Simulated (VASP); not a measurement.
SbW2:

```
Sb W
1.0
     0.00000    3.13301    3.13301
     3.13301    0.00000    3.13301
     3.13301    3.13301    0.00000
Sb W
1 2
Direct
  0.50000 0.50000 0.50000
  0.25000 0.25000 0.25000
  0.75000 0.75000 0.75000
```

The cell was built by a generator and needn't be a form met in nature.

* Program: VASP 6.6.1
* Task: relaxation of cell and atoms
* Functional: BLYP
* Potentials or basis: VASP PAW PBE potentials, release 64 (Sb, W_sv)
* Cutoff: 600 eV
* k mesh: 7 × 7 × 7
* Occupations: fermi-dirac, width 0.05 eV
* Spin: no spin polarisation

At the start: pressure 8.2 GPa; volume 20.50 Å³/atom.

Task: How do energy, volume and symmetry change on relaxing?

Result: Over 4 steps the energy falls by 25.7 meV/atom and the volume is 21.55 Å³/atom (+5.1 %); space group Fm-3m (No. 225, to 0.05 Å).

Step by step:
```csv
step,energy change (eV),largest force (eV/Å),pressure (GPa),volume (Å³)
1,0.0000,0.0000,8.22,61.51
2,0.1902,0.0000,-11.53,71.35
3,-0.0769,0.0000,-0.18,64.73
4,-0.0770,0.0000,-0.01,64.66
```

Final structure:
```cif
data_structure
_symmetry_space_group_name_H-M 'P 1'
_symmetry_Int_Tables_number 1
_cell_length_a 4.5052
_cell_length_b 4.5052
_cell_length_c 4.5052
_cell_angle_alpha 60.000
_cell_angle_beta 60.000
_cell_angle_gamma 60.000
_cell_volume 64.66
loop_
_atom_site_label
_atom_site_type_symbol
_atom_site_fract_x
_atom_site_fract_y
_atom_site_fract_z
_atom_site_occupancy
Sb1 Sb 0.50000 0.50000 0.50000 1
W1 W 0.25000 0.25000 0.25000 1
W2 W 0.75000 0.75000 0.75000 1
```

Caveat: the PAW data sets were made with another functional, which shifts forces and pressure a little.

Run time: the BLYP cell relaxation behind this (3 atoms in its input) needed 1.8 min of wall time on one MPI rank of Intel Xeon 6975P-C (Granite Rapids). Launch command: `mpirun -np 1 vasp_std > vasp.out`. The host was shared with other jobs, which can slow a run.

Refining the calculation:

There is a warning in the output of the VASP run above:

```
Your highest band is occupied at some k-points! Unless you are
performing a calculation for an insulator or semiconductor, without
unoccupied bands, you have included TOO FEW BANDS!! Please increase
the parameter NBANDS in file INCAR to ensure that the highest band
is unoccupied at all k-points. It is always recommended to include
a few unoccupied bands to accelerate the convergence of
molecular-dynamics runs (even for insulators or semiconductors),
since the presence of unoccupied bands improves wavefunction
prediction and helps to suppress 'band-crossings'.
```

With 20 bands the highest one wasn't always empty. A run without an empty band can't tell whether further states should be occupied, and if they should, its results are off.

The run was repeated with this line in the INCAR, and nothing else changed:

```
NBANDS = 28
```

The warning no longer appears.

|  | first run | second run |
| --- | --- | --- |
| relaxed volume per atom (Å³) | 21.55 | 21.55 |
| relaxed length of the first cell vector (Å) | 4.505 | 4.505 |

Here the values hardly move, which could only be known by checking.

Both runs used VASP 6.6.1, the later one in a build with local bug fixes that don't change this comparison. The second took 119 s on one core of an Intel Xeon 6975P-C, on a shared host.
